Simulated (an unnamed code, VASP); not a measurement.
# Cross-check of Te2Mo between VASP and the unnamed code

Wanted: the spread between two codes on one cell, functional and k mesh. The cell is taken from a series of runs on this material, whose earlier steps may have relaxed, scaled, displaced or heated it; both programs get it as it stands. Other levels of theory on this material are compared in a session of their own.

Main program and level: unnamed code; plane waves, with VASP 6.6.1 beside it; PBEsol.

**1. Starting point**

The cell holds 3 atoms: 1 Mo and 2 Te. Its edges and angles: a = 3.386 Å, b = 3.386 Å, c = 31.000 Å, α = 90.0°, β = 90.0°, γ = 120.0°. Vacuum lies along c.

As a file:

```
Mo Te
1.0
     3.38625    0.00000    0.00000
    -1.69312    2.93258    0.00000
     0.00000    0.00000   31.00000
Mo Te
1 2
Cartesian
  0.0000 1.9551 10.0000
  1.6931 0.9775 11.8456
  1.6931 0.9775 8.1544
```

**2. VASP: zone-centre phonons, PBEsol**

Second derivatives magnify differences that forces hide, and they need a tight electronic threshold.

Lines of VASP's logs that name or quote its potential files are left out.

Input file INCAR:

```
SYSTEM = Te2Mo
PREC = Accurate
ENCUT = 500
EDIFF = 1E-08
NELM = 120
ISMEAR = 0
SIGMA = 0.01
LREAL = .FALSE.
ALGO = Normal
GGA = PS
NBANDS = 19
LASPH = .TRUE.
LORBIT = 11
LWAVE = .FALSE.
LCHARG = .FALSE.
ISIF = 2
LDIPOL = .TRUE.
IDIPOL = 3
DIPOL = 0.5 0.5 0.323
LVHAR = .TRUE.
IBRION = 8
GGA_COMPAT = .FALSE.
EFERMI = MIDGAP
NELMDL = -8
KPAR = 2
```

Input file POSCAR:

```
Te2Mo
1.0
    3.3862468047      0.0000000000      0.0000000000
   -1.6931234024      2.9325757564      0.0000000000
    0.0000000000      0.0000000000     31.0000000000
Mo Te
1 2
Direct
    0.3333333333      0.6666666667      0.3225806452
    0.6666666667      0.3333333333      0.3821159856
    0.6666666667      0.3333333333      0.2630453048
```

Input file KPOINTS:

```
Automatic mesh
0
Gamma
9 9 1
0 0 0
```

The projector-augmented-wave data sets are Mo_sv and Te (PBE family, release 64).

Command:

```sh
$ mpirun -np 2 vasp_std
```

Numbers of over 12 decimals in the logs are rounded to 6 here.

Output:

```text
[banner, memory and clock lines left out]
running    2 mpi-ranks, on    1 nodes
 distrk:  each k-point on    1 cores,    2 groups
 distr:  one band on    1 cores,    1 groups

 POSCAR found type information on POSCAR MoTe
 POSCAR found :  2 types and       3 ions
|                                                                             |
|               ----> ADVICE to this user running VASP <----                  |
|                                                                             |
|     You enforced a specific xc type in the INCAR file but a different       |
|     [... a line on the potential file left out ...]
|     I HOPE YOU KNOW WHAT YOU ARE DOING!                                     |
|                                                                             |

 LDA part: xc-table for (Slater+PW92), standard interpolation
 POSCAR, INCAR and KPOINTS ok, starting setup
 FFT: planning ... GRIDC
 FFT: planning ... GRID_SOFT
 FFT: planning ... GRID
 WAVECAR not read
 entering main loop
       N       E                     dE             d eps       ncg     rms          rms(c)
DAV:   1     0.130475839241E+03    0.13048E+03   -0.12002E+04   648   0.966E+02
DAV:   2    -0.104475779748E+02   -0.14092E+03   -0.13802E+03   648   0.196E+02
DAV:   3    -0.201336985266E+02   -0.96861E+01   -0.95656E+01   639   0.459E+01
DAV:   4    -0.203076576413E+02   -0.17396E+00   -0.17363E+00   699   0.622E+00
DAV:   5    -0.203092291790E+02   -0.15715E-02   -0.15714E-02   630   0.655E-01
DAV:   6    -0.203092725829E+02   -0.43404E-04   -0.43404E-04   690   0.869E-02
DAV:   7    -0.203092731217E+02   -0.53879E-06   -0.53841E-06   617   0.957E-03
DAV:   8    -0.203092731404E+02   -0.18652E-07   -0.18377E-07   693   0.138E-03    0.178E+01
DAV:   9    -0.197709765386E+02    0.53830E+00   -0.29833E+00   496   0.108E+01    0.644E+00
DAV:  10    -0.197527097072E+02    0.18267E-01   -0.32123E+00   471   0.812E+00    0.413E+00
DAV:  11    -0.195456596493E+02    0.20705E+00   -0.11472E+00   462   0.550E+00    0.159E+00
DAV:  12    -0.195497060361E+02   -0.40464E-02   -0.79956E-02   549   0.149E+00    0.104E+00
DAV:  13    -0.195417574015E+02    0.79486E-02   -0.41564E-02   514   0.122E+00    0.180E-01
DAV:  14    -0.195418017691E+02   -0.44368E-04   -0.12758E-03   541   0.221E-01    0.106E-01
[...]
DAV:  25    -0.195428007867E+02   -0.18830E-05   -0.30108E-08   498   0.572E-04    0.629E-04
DAV:  26    -0.195428021825E+02   -0.13958E-05   -0.18150E-08   452   0.621E-04    0.451E-04
DAV:  27    -0.195428029040E+02   -0.72150E-06   -0.34201E-09   441   0.272E-04    0.366E-04
DAV:  28    -0.195428031036E+02   -0.19958E-06    0.22130E-09   397   0.119E-04    0.195E-04
DAV:  29    -0.195428032266E+02   -0.12299E-06    0.19347E-09   386   0.138E-04    0.369E-05
DAV:  30    -0.195428032535E+02   -0.26879E-07    0.28378E-09   334   0.504E-05    0.302E-05
DAV:  31    -0.195428032649E+02   -0.11471E-07    0.29498E-09   294   0.246E-05    0.122E-05
DAV:  32    -0.195428032668E+02   -0.18172E-08    0.29741E-09   288   0.127E-05
   1 F= -.19542803E+02 E0= -.19542803E+02  d E =0.000000E+00
 Linear response reoptimize wavefunctions to high precision
DAV:   1    -0.195428032681E+02   -0.12978E-08    0.29921E-09   286   0.821E-06
DAV:   2    -0.195428032681E+02   -0.76398E-10    0.29969E-09   288   0.284E-06
DAV:   3    -0.195428032681E+02    0.72760E-11    0.29959E-09   261   0.132E-06
 Linear response DOF=           4
 Linear response progress:
  Degree of freedom:   1/  4
       N       E                     dE             d eps       ncg     rms          rms(c)
RMM:   1    -0.774444323556E+00   -0.77444E+00    0.42478E+00  1676   0.208E+01
RMM:   2    -0.572484200539E+00    0.20196E+00   -0.30834E-01  2370   0.368E+00    0.129E-01
RMM:   3    -0.572595963994E+00   -0.11176E-03   -0.62906E-03  2966   0.518E-01    0.662E-02
RMM:   4    -0.571842167780E+00    0.75380E-03   -0.54466E-04  3387   0.144E-01    0.270E-02
RMM:   5    -0.571654805997E+00    0.18736E-03   -0.67555E-05  3468   0.430E-02    0.458E-03
RMM:   6    -0.571703651941E+00   -0.48846E-04   -0.56288E-05  3368   0.141E-02    0.167E-03
RMM:   7    -0.571715956318E+00   -0.12304E-04   -0.44798E-05  3531   0.550E-03    0.113E-03
RMM:   8    -0.571727075546E+00   -0.11119E-04   -0.29862E-05  3346   0.279E-03    0.651E-04
RMM:   9    -0.571730716542E+00   -0.36410E-05   -0.13724E-05  3324   0.139E-03    0.788E-05
RMM:  10    -0.571730635299E+00    0.81243E-07   -0.81790E-06  3769   0.667E-04    0.493E-05
RMM:  11    -0.571731092185E+00   -0.45689E-06   -0.50495E-06  3600   0.353E-04    0.262E-05
RMM:  12    -0.571731609125E+00   -0.51694E-06   -0.26424E-06  3458   0.208E-04    0.111E-05
RMM:  13    -0.571731825898E+00   -0.21677E-06   -0.15484E-06  3660   0.114E-04    0.584E-06
RMM:  14    -0.571731901818E+00   -0.75920E-07   -0.85618E-07  3772   0.630E-05    0.358E-06
RMM:  15    -0.571731946511E+00   -0.44694E-07   -0.52092E-07  3675   0.360E-05    0.149E-06
RMM:  16    -0.571731970114E+00   -0.23603E-07   -0.27580E-07  3592   0.204E-05    0.740E-07
RMM:  17    -0.571731982392E+00   -0.12278E-07   -0.17222E-07  2944   0.120E-05    0.644E-07
RMM:  18    -0.571732007963E+00   -0.25571E-07   -0.10425E-07  3200   0.876E-06    0.411E-07
RMM:  19    -0.571731995470E+00    0.12493E-07   -0.64857E-08  2137   0.527E-06    0.671E-07
RMM:  20    -0.571732005859E+00   -0.10389E-07   -0.39104E-08  1908   0.359E-06    0.247E-07
RMM:  21    -0.571731997625E+00    0.82341E-08   -0.24660E-08  1693   0.262E-06    0.692E-07
 first order change of Fermi-energy   0.10120E-03
 force on displaced ion       1 direction 1 : -14.775  -0.001   0.000
 Linear response progress:
  Degree of freedom:   2/  4
       N       E                     dE             d eps       ncg     rms          rms(c)
RMM:   1    -0.951155433517E+00   -0.95116E+00    0.45916E+00   631   0.202E+01
RMM:   2    -0.781913322775E+00    0.16924E+00   -0.70777E-01   752   0.335E+00    0.646E-01
RMM:   3    -0.718630328989E+00    0.63283E-01   -0.11758E-01   799   0.112E+00    0.378E-01
RMM:   4    -0.705210084507E+00    0.13420E-01   -0.20803E-03   765   0.397E-01    0.879E-02
RMM:   5    -0.705906396835E+00   -0.69631E-03   -0.15240E-03   876   0.137E-01    0.589E-02
RMM:   6    -0.705793599419E+00    0.11280E-03    0.12166E-03   907   0.387E-02    0.483E-02
RMM:   7    -0.706036996684E+00   -0.24340E-03    0.36712E-06   763   0.319E-02    0.146E-02
RMM:   8    -0.706175047006E+00   -0.13805E-03   -0.64050E-05   817   0.224E-02    0.993E-03
RMM:   9    -0.706262057741E+00   -0.87011E-04    0.28748E-04   870   0.101E-02    0.837E-03
RMM:  10    -0.706418246953E+00   -0.15619E-03    0.20240E-05   760   0.791E-03    0.157E-03
RMM:  11    -0.706472494181E+00   -0.54247E-04    0.18072E-05   802   0.489E-03    0.172E-03
RMM:  12    -0.706491198781E+00   -0.18705E-04    0.16010E-05   821   0.224E-03    0.163E-03
RMM:  13    -0.706497611663E+00   -0.64129E-05    0.25938E-06   811   0.140E-03    0.734E-04
RMM:  14    -0.706502107543E+00   -0.44959E-05    0.29724E-06   839   0.179E-03    0.357E-04
[...]
RMM:  20    -0.706485782681E+00    0.23812E-06    0.25700E-07   833   0.308E-05    0.282E-05
RMM:  21    -0.706485745758E+00    0.36923E-07    0.46590E-07   822   0.190E-05    0.389E-06
RMM:  22    -0.706485882477E+00   -0.13672E-06   -0.17566E-08   796   0.774E-06    0.173E-06
RMM:  23    -0.706486067167E+00   -0.18469E-06    0.38611E-09   799   0.760E-06    0.312E-06
RMM:  24    -0.706486192933E+00   -0.12577E-06    0.20129E-08   705   0.360E-06    0.811E-07
RMM:  25    -0.706486297323E+00   -0.10439E-06    0.39192E-09   657   0.251E-06    0.113E-06
RMM:  26    -0.706486349442E+00   -0.52119E-07    0.66179E-09   641   0.254E-06    0.185E-07
RMM:  27    -0.706486351971E+00   -0.25290E-08    0.22187E-09   403   0.126E-06    0.951E-08
 first order change of Fermi-energy  -0.69126E-01
 force on displaced ion       1 direction 3 :   0.000  -0.000 -51.064
 Linear response progress:
  Degree of freedom:   3/  4
       N       E                     dE             d eps       ncg     rms          rms(c)
RMM:   1    -0.386437406819E-01   -0.38644E-01   -0.14025E-02  3831   0.937E-01
RMM:   2    -0.352750284778E-01    0.33687E-02   -0.38638E-03  2656   0.298E-01    0.740E-02
RMM:   3    -0.353228448661E-01   -0.47816E-04   -0.27209E-04  2689   0.732E-02    0.415E-02
RMM:   4    -0.353295382363E-01   -0.66934E-05   -0.31144E-05  2764   0.228E-02    0.250E-02
RMM:   5    -0.353399769580E-01   -0.10439E-04   -0.79619E-06  2624   0.152E-02    0.271E-03
RMM:   6    -0.353337694767E-01    0.62075E-05   -0.96772E-07  2859   0.375E-03    0.771E-04
RMM:   7    -0.353312482585E-01    0.25212E-05   -0.58647E-07  2925   0.113E-03    0.544E-04
RMM:   8    -0.353306890870E-01    0.55917E-06   -0.49683E-07  2816   0.274E-04    0.167E-04
RMM:   9    -0.353306449796E-01    0.44107E-07   -0.13031E-07  2699   0.139E-04    0.503E-05
RMM:  10    -0.353306627964E-01   -0.17817E-07   -0.71854E-08  2975   0.509E-05    0.260E-05
RMM:  11    -0.353306560981E-01    0.66984E-08   -0.19912E-08  2913   0.154E-05    0.122E-05
 first order change of Fermi-energy   0.71589E-04
 force on displaced ion       2 direction 1 :  -6.992  -0.000   0.001
 Linear response progress:
  Degree of freedom:   4/  4
       N       E                     dE             d eps       ncg     rms          rms(c)
RMM:   1    -0.128185577068E+00   -0.12819E+00   -0.19064E-02  1171   0.178E+00
RMM:   2    -0.914012354915E-01    0.36784E-01   -0.24905E-02   781   0.590E-01    0.347E-01
RMM:   3    -0.854191296476E-01    0.59821E-02   -0.23286E-02   794   0.484E-01    0.268E-01
RMM:   4    -0.826996200530E-01    0.27195E-02   -0.19105E-03   696   0.185E-01    0.123E-01
RMM:   5    -0.827205710161E-01   -0.20951E-04   -0.19137E-04   732   0.713E-02    0.902E-02
RMM:   6    -0.828551236917E-01   -0.13455E-03   -0.17166E-04   725   0.691E-02    0.386E-02
RMM:   7    -0.828973616747E-01   -0.42238E-04   -0.28976E-05   712   0.336E-02    0.149E-02
RMM:   8    -0.829945035290E-01   -0.97142E-04   -0.64016E-06   807   0.118E-02    0.280E-03
RMM:   9    -0.830374843936E-01   -0.42981E-04   -0.94505E-07   760   0.345E-03    0.165E-03
RMM:  10    -0.830775166819E-01   -0.40032E-04   -0.10446E-06   729   0.293E-03    0.924E-04
RMM:  11    -0.831055557213E-01   -0.28039E-04   -0.11691E-06   746   0.201E-03    0.577E-04
RMM:  12    -0.831298506757E-01   -0.24295E-04   -0.10401E-06   804   0.170E-03    0.361E-04
RMM:  13    -0.831312960653E-01   -0.14454E-05   -0.25933E-07   800   0.928E-04    0.152E-04
RMM:  14    -0.831340642571E-01   -0.27682E-05   -0.40837E-08   805   0.689E-04    0.249E-04
[...]
RMM:  20    -0.831286137716E-01    0.89974E-07    0.52815E-08   779   0.184E-05    0.577E-06
RMM:  21    -0.831286298268E-01   -0.16055E-07   -0.64253E-09   735   0.867E-06    0.388E-06
RMM:  22    -0.831286647955E-01   -0.34969E-07    0.52254E-09   682   0.594E-06    0.225E-06
RMM:  23    -0.831287184671E-01   -0.53672E-07   -0.18739E-09   626   0.298E-06    0.995E-07
RMM:  24    -0.831287781618E-01   -0.59695E-07   -0.24118E-10   648   0.290E-06    0.106E-06
RMM:  25    -0.831288065110E-01   -0.28349E-07   -0.14703E-10   483   0.169E-06    0.499E-07
RMM:  26    -0.831288177483E-01   -0.11237E-07   -0.32904E-10   509   0.157E-06    0.195E-07
RMM:  27    -0.831288223562E-01   -0.46079E-08   -0.51770E-10   365   0.119E-06    0.116E-07
 first order change of Fermi-energy   0.40542E+00
 force on displaced ion       2 direction 3 :   0.000   0.000  -6.811
 Linear response finished
```

OUTCAR, selected parts (step 2):

```text
ion  position               nearest neighbor table
   1  0.333  0.667  0.323-   3 2.69   2 2.69   3 2.69   2 2.69   3 2.69   2 2.69
   2  0.667  0.333  0.382-   1 2.69   1 2.69   1 2.69
   3  0.667  0.333  0.263-   1 2.69   1 2.69   1 2.69

  LATTYP: Found a hexagonal cell.
 ALAT       =     3.3862468047
 C/A-ratio  =     9.1546782582

 Subroutine GETGRP returns: Found 12 space group operations
 (whereof  6 operations were pure point group operations)

The static configuration has the point symmetry C_3v.
 The point group associated with its full space group is D_3h.

 Found     12 irreducible k-points:

   k-points           NKPTS =     12   k-points in BZ     NKDIM =     12   number of bands    NBANDS=     19

   dimension x,y,z NGX =    28 NGY =   28 NGZ =  240
   dimension x,y,z NGXF=    56 NGYF=   56 NGZF=  480

   ENCUT  =  500.0 eV  36.75 Ry    6.06 a.u.   6.17  6.17 56.52*2*pi/ulx,y,z

   NELECT =      26.0000    total number of electrons

 k-points in reciprocal lattice and weights: Automatic mesh
   0.00000000  0.00000000  0.00000000       0.012
   0.11111111  0.00000000  0.00000000       0.074
   0.22222222  0.00000000  0.00000000       0.074
   0.33333333  0.00000000  0.00000000       0.074
   0.44444444  0.00000000  0.00000000       0.074
   0.11111111  0.11111111  0.00000000       0.074
   0.22222222  0.11111111  0.00000000       0.148
   0.33333333  0.11111111  0.00000000       0.148
   0.44444444  0.11111111  0.00000000       0.074
   0.22222222  0.22222222  0.00000000       0.074
   0.33333333  0.22222222  0.00000000       0.148
   0.33333333  0.33333333  0.00000000       0.025

 dipolmoment           0.000000      0.000000      0.000000 electrons x Angstroem

 average (electrostatic) potential at core
       1 -82.7439       2 -95.6273       3 -95.6273

  Total        2.4079632      2.4079632      0.1027248     -0.0000000      0.0000000      0.0000000
  in kB       12.5323029     12.5323029      0.5346335     -0.0000000      0.0000000      0.0000000
  external PRESSURE =       8.5330798 kB  Pullay stress =       0.0000000 kB

  energy-cutoff  :      500.00
  volume of cell :      307.84
      direct lattice vectors                 reciprocal lattice vectors
     3.386246805  0.000000000  0.000000000     0.295312202  0.170498579  0.000000000
    -1.693123402  2.932575756  0.000000000     0.000000000  0.340997158  0.000000000
     0.000000000  0.000000000 31.000000000     0.000000000  0.000000000  0.032258065

 POSITION                                       TOTAL-FORCE (eV/Angst)
 -----------------------------------------------------------------------------------
     -0.00000      1.95505     10.00000         0.000000     -0.000000      0.000000
      1.69312      0.97753     11.84560        -0.000000      0.000000      0.030013
      1.69312      0.97753      8.15440        -0.000000      0.000000     -0.030013
 -----------------------------------------------------------------------------------
    total drift:                                0.000000     -0.000000      0.000008

 Eigenvectors and eigenvalues of the dynamical matrix
 ----------------------------------------------------

   1 f  =   11.862319 THz    74.533148 2PiTHz  395.684366 cm-1    49.058587 meV
             X         Y         Z           dx          dy          dz
     -0.000000  1.955051 10.000000    -0.000000    0.000000    0.964530
      1.693123  0.977525 11.845596     0.000000   -0.000000   -0.186658
      1.693123  0.977525  8.154404     0.000000    0.000000   -0.186658

   2 f  =    7.195925 THz    45.213331 2PiTHz  240.030226 cm-1    29.759942 meV
             X         Y         Z           dx          dy          dz
     -0.000000  1.955051 10.000000     0.342941   -0.780562    0.000000
      1.693123  0.977525 11.845596    -0.148643    0.338323   -0.000000
      1.693123  0.977525  8.154404    -0.148643    0.338323    0.000000

   3 f  =    7.195925 THz    45.213331 2PiTHz  240.030226 cm-1    29.759942 meV
             X         Y         Z           dx          dy          dz
     -0.000000  1.955051 10.000000     0.780562    0.342941    0.000000
      1.693123  0.977525 11.845596    -0.338323   -0.148643    0.000000
      1.693123  0.977525  8.154404    -0.338323   -0.148643   -0.000000

   4 f  =    5.229264 THz    32.856433 2PiTHz  174.429463 cm-1    21.626487 meV
             X         Y         Z           dx          dy          dz
     -0.000000  1.955051 10.000000     0.000000    0.000000    0.000000
      1.693123  0.977525 11.845596    -0.000000   -0.000000   -0.707107
      1.693123  0.977525  8.154404     0.000000    0.000000    0.707107

   5 f  =    3.555838 THz    22.341988 2PiTHz  118.609985 cm-1    14.705757 meV
             X         Y         Z           dx          dy          dz
     -0.000000  1.955051 10.000000     0.000000    0.000000    0.000000
      1.693123  0.977525 11.845596     0.284408   -0.647388    0.000000
      1.693123  0.977525  8.154404    -0.284408    0.647388   -0.000000

   6 f  =    3.555838 THz    22.341988 2PiTHz  118.609985 cm-1    14.705757 meV
             X         Y         Z           dx          dy          dz
     -0.000000  1.955051 10.000000    -0.000000    0.000000   -0.000000
      1.693123  0.977525 11.845596    -0.647388   -0.284408    0.000000
      1.693123  0.977525  8.154404     0.647388    0.284408   -0.000000

   7 f/i=    0.000884 THz     0.005553 2PiTHz    0.029481 cm-1     0.003655 meV
             X         Y         Z           dx          dy          dz
     -0.000000  1.955051 10.000000     0.225876    0.471269   -0.000000
      1.693123  0.977525 11.845596     0.260564    0.543644   -0.000000
      1.693123  0.977525  8.154404     0.260564    0.543644   -0.000000

   8 f/i=    0.000884 THz     0.005553 2PiTHz    0.029481 cm-1     0.003655 meV
             X         Y         Z           dx          dy          dz
     -0.000000  1.955051 10.000000    -0.471269    0.225876    0.000000
      1.693123  0.977525 11.845596    -0.543644    0.260564   -0.000000
      1.693123  0.977525  8.154404    -0.543644    0.260564   -0.000000

   9 f/i=    3.448147 THz    21.665349 2PiTHz  115.017818 cm-1    14.260385 meV
             X         Y         Z           dx          dy          dz
     -0.000000  1.955051 10.000000     0.000000    0.000000    0.263974
      1.693123  0.977525 11.845596     0.000000    0.000000    0.682026
      1.693123  0.977525  8.154404     0.000000    0.000000    0.682026

 ELASTIC MODULI CONTR FROM IONIC RELAXATION (kBar)
 Direction    XX          YY          ZZ          XY          YZ          ZX
 --------------------------------------------------------------------------------
 XX         -88.0779    -54.7185   -188.6129      0.0000     -0.0000     -0.0000
 YY         -54.7185    -88.0779   -188.6129      0.0000      0.0000     -0.0000
 ZZ        -188.6129   -188.6129   -498.2593      0.0000      0.0000     -0.0000
 XY           0.0000      0.0000      0.0000    -16.6797     -0.0000      0.0000
 YZ          -0.0000      0.0000      0.0000     -0.0000   -242.9652      0.0000
 ZX          -0.0000     -0.0000     -0.0000      0.0000      0.0000   -184.4725
 --------------------------------------------------------------------------------

 vacuum level on the upper side and lower side of the slab         3.094         3.094
```

Energies printed during the response cycles are not total energies of the cell.

**Going back: the dipole correction in a response run**

The input of VASP's phonon run in step 2 combines linear response (IBRION = 8) with the dipole correction (LDIPOL). VASP doesn't warn of that, but in this version the combination can spoil the modes that move atoms along the normal. The modes show it: a free slab can be moved in any direction at no cost, so three of them must be zero, yet only two lie within 10 cm⁻¹ of zero.

The rerun leaves the dipole correction out. Changes to INCAR:

```diff
-LDIPOL = .TRUE.
-IDIPOL = 3
-DIPOL = 0.5 0.5 0.323
-LVHAR = .TRUE.
```

VASP rounds the bands to 20 for these ranks. Before and after:

| run | LDIPOL |
| --- | --- |
| first run | on |
| rerun | off |
| finite displacements | on |

The modes in cm⁻¹, with imaginary ones negative and each column sorted, so that a row need not be the same vibration throughout:

| no. | first run | rerun | finite displacements |
| --- | --- | --- | --- |
| 1 | -115.0 | 0.0 | 0.0 |
| 2 | 0.0 | 0.0 | 0.0 |
| 3 | 0.0 | 0.0 | 0.0 |
| 4 | 118.6 | 118.6 | 118.6 |
| 5 | 118.6 | 118.6 | 118.6 |
| 6 | 174.4 | 174.5 | 174.5 |
| 7 | 240.0 | 240.0 | 240.0 |
| 8 | 240.0 | 240.0 | 240.0 |
| 9 | 395.7 | 298.5 | 298.5 |

Finite displacements (IBRION = 6) are an independent check, and do work with the dipole correction. Row by row, the rerun and that check differ by at most 0.1 cm⁻¹. The first run was on 2 MPI ranks of Intel Xeon Platinum 8259CL at 2.50GHz (Skylake/Cascade Lake), shared host. The new runs used another build of VASP 6.6.1, on 8 MPI ranks of AMD EPYC (Zen 4) in a virtual machine, shared host.

Row by row, the first run and the rerun differ most at no. 1 (-115.0 against 0.0 cm⁻¹) and no. 9 (395.7 against 298.5 cm⁻¹). The new values replace the first ones. The other numbers above are still those of the first settings.

(Continued in part 2 of 2.)

[Lines on the potential files, build, host, timing and source positions are cut from VASP's logs without a mark.]

[Logs are printed without paths, hosts, clocks, repeated set-up lines and the standing remarks that a program may print on its own settings, such as how far it seeks lower states.]

[Hosts, paths, dates, database ids (printed as entryN), source tags and the programs' standing remarks are cut or masked in the printed files.]

[VASP runs that did not converge can be left out without a line of their own.]
